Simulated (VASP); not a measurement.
Input of a VASP 6.6.1 run:

Contents of POSCAR:

```
GaAs
1.0
    0.0000000000      2.8268500000      2.8268500000
    2.8268500000      0.0000000000      2.8268500000
    2.8268500000      2.8268500000      0.0000000000
As Ga
1 1
Direct
    0.7500000000      0.7500000000      0.7500000000
    0.0000000000      0.0000000000      0.0000000000
```

File INCAR.step1:

```
SYSTEM = GaAs
  PREC = Accurate
  ENCUT = 500
  EDIFF = 1E-8
  ISMEAR = 0
  SIGMA = 0.01
  LREAL = .False.
  LASPH = .True.
  NELM = 80
  ALGO = Normal
  LWAVE = .True.
  LCHARG = .False.
  GGA = CA
  KPAR = 4
```

The input INCAR.step2:

```
SYSTEM = GaAs
  PREC = Accurate
  ENCUT = 500
  EDIFF = 1E-8
  ISMEAR = 0
  SIGMA = 0.01
  LREAL = .False.
  LASPH = .True.
  NELM = 1
  ALGO = Exact
  LWAVE = .True.
  LCHARG = .False.
  GGA = CA
  NBANDS = 299
  LOPTICS = .True.
  ISTART = 1
  KPAR = 4
```

File INCAR.step3:

```
SYSTEM = GaAs
  PREC = Accurate
  ENCUT = 500
  EDIFF = 1E-8
  ISMEAR = 0
  SIGMA = 0.01
  LREAL = .False.
  LASPH = .True.
  ALGO = EVGW0
  LWAVE = .False.
  LCHARG = .False.
  GGA = CA
  NELMGW = 1
  NBANDS = 299
  ENCUTGW = 200
  NOMEGA = 50
  PRECFOCK = Fast
  ISTART = 1
  NBANDSGW = 17
  KPAR = 4
```

File KPOINTS:

```
Automatic mesh
0
Gamma
  4 4 4
  0 0 0
```

Potentials or basis: VASP PAW LDA potentials, release 64 (As_GW, Ga_d_GW).

The run is started by

```bash
$ cat potpaw_LDA.64/As_GW/POTCAR potpaw_LDA.64/Ga_d_GW/POTCAR > POTCAR
$ cp INCAR.step1 INCAR
$ mpirun -np 4 vasp_std > vasp.out
$ cp INCAR.step2 INCAR
$ mpirun -np 4 vasp_std > vasp.out
$ cp INCAR.step3 INCAR
$ mpirun -np 4 vasp_std > vasp.out
```

Task: Estimate the quasiparticle gap.

Result: 1.27 eV.

Task: What does it give for the least direct quasiparticle gap?

Result: 1.27 eV.

Task: Estimate the band gap on the k mesh, mean-field level.

Result: 0.31 eV, direct.

Caveat: the k mesh is coarse (spacing up to 0.48 Å⁻¹), so the values aren't converged; screening cutoff and mesh are small and nothing is extrapolated, so the quasiparticle values aren't converged.

The VASP run behind this (2 atoms in its input) took 2.6 min on 4 MPI ranks of Intel Xeon Platinum 8259CL (Skylake/Cascade Lake). The host was shared with other jobs.

A second look at the settings:

The output of the VASP run above holds a warning:

```
Automatic setting of frequency mesh for GW failed. Frequency mesh
properly not suitable for determining QP energies. Consider
increasing number of kpoints.
```

The frequency grid, with NOMEGA = 50 and OMEGAMAX left to VASP, is too coarse for a Kohn–Sham gap of 0.31 eV. The warning speaks of k-points, but it appears when OMEGAMAX/NOMEGA is more than about half the Kohn–Sham gap, and a denser frequency grid ends it on the same k mesh.

So the calculation was run again with these lines in the INCAR, and nothing else changed:

```
NOMEGA = 224
OMEGAMAX = 30
```

The warning no longer appears. A third run, with NOMEGA = 336, tests whether that is enough.

|  | first run | second run | third run |
| --- | --- | --- | --- |
| quasiparticle gap (eV) | 1.27 | 1.25 | 1.24 |

Here the coarse grid did little harm: the three gaps lie within 0.03 eV. That could only be known by checking. The k mesh, the bands and the response cutoff are unchanged, so this says nothing about their convergence.

All runs used VASP 6.6.1, the later ones in a build with local bug fixes that don't change this comparison. The second took 17 min on one core of an Intel Xeon Platinum 8375C, on a shared host.
